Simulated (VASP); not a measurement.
Runs of VASP 6.6.1 on Sb. The structure is that of space group Pmna (No. 53), or close to it. The cells are those of the table. 

```tsv
task	level	potentials or basis	cell	k mesh	cutoff (eV)	smearing	grid for exact exchange (PRECFOCK)	gap on the mesh (eV)	largest force (eV/Å)
single point	LDA	VASP PAW LDA potentials, release 64 (Sb)	a = 4.654, b = 4.291, c = 29.022 Å, 4 atoms	6 × 6 × 1	520	fermi-dirac 0.02 eV	-	0.23	(b)
single point	PBE	VASP PAW PBE potentials, release 64 (Sb)	a = 5.129, b = 4.240, c = 29.022 Å, 4 atoms	6 × 6 × 1	520	fermi-dirac 0.02 eV	-	0.53	0.31
single point	PBE0	VASP PAW PBE potentials, release 64 (Sb)	a = 5.129, b = 4.240, c = 29.022 Å, 4 atoms	4 × 4 × 1	520	gaussian 0.01 eV	Normal	1.87	0.25
single point	PBE	VASP PAW PBE potentials, release 64 (Sb)	a = 4.782, b = 4.396, c = 29.022 Å, 4 atoms	4 × 6 × 1	520	fermi-dirac 0.02 eV	-	(a)	0.04
single point	LDA	VASP PAW LDA potentials, release 64 (Sb)	a = 5.129, b = 4.240, c = 29.022 Å, 4 atoms	6 × 6 × 1	520	gaussian 0.01 eV	-	0.52	0.13
relaxation of cell and atoms	PBE	VASP PAW PBE potentials, release 64 (Sb)	relaxed from a = 5.694, b = 4.111, c = 19.000 Å, 4 atoms	4 × 6 × 1	600	fermi-dirac 0.02 eV	-	0.52	-
single point	PBEsol	VASP PAW PBE potentials, release 64 (Sb)	a = 4.713, b = 4.314, c = 29.022 Å, 4 atoms	6 × 6 × 1	520	fermi-dirac 0.02 eV	-	0.32	0.07
```

Alike in all rows: no spin polarisation.

Problem. Estimate the missing entries.

Solution. (a) 0.55; (b) 0.09.

Caveats: spin-orbit coupling is left out, which moves the levels of the heavy elements; the PAW data sets were made with another functional, which shifts forces and pressure a little (some runs).

A k mesh can miss the band edges, and the runs leave out spin-orbit coupling on Sb.

Wall times with 4 atoms in the input: PBEsol single point, 1.7 min; LDA single point (2 runs), 88 s to 1.9 min each; PBE single point (2 runs), 98 s to 2.1 min each; PBE cell relaxation, 23 min; PBE0 single point, 32 min. They ran on one MPI rank of Intel Xeon 6975P-C (Granite Rapids) or Intel Xeon Platinum 8559C (Emerald Rapids). Launch command: `mpirun -np 1 vasp_std > vasp.out`. The times give a sense of scale, and aren't a controlled comparison. The hosts were shared with other jobs, which can slow a run.

A second look at the settings:

There is a fault in the input of one of the VASP runs behind these results (Sb, PBE, 4×6×1 mesh). ISIF = 3 relaxes the whole cell, including the vector across the vacuum. That length has no physical value to relax to, so the relaxed volume means nothing, and if the vacuum shrinks the periodic images begin to interact. Only the in-plane vectors should relax.

So the calculation was run again with this line in the INCAR, and nothing else changed:

```
LATTICE_CONSTRAINTS = .TRUE. .TRUE. .FALSE.
```

|  | first run | second run |
| --- | --- | --- |
| length of the vector across the vacuum (Å) | 19.911 | 19.000 |
| relaxed length of the first cell vector (Å) | 4.753 | 4.751 |
| relaxed length of the second cell vector (Å) | 4.406 | 4.405 |
| gap on the k mesh (eV) | 0.52 | 0.52 |

The first run's third vector and volume are artefacts of the relaxation. The in-plane vectors agree to 0.002 Å, so those stand.

Both runs used VASP 6.6.1, the later one in a build with local bug fixes that don't change this comparison. The second took 39 min on one core of an Intel Xeon 6975P-C, on a shared host.
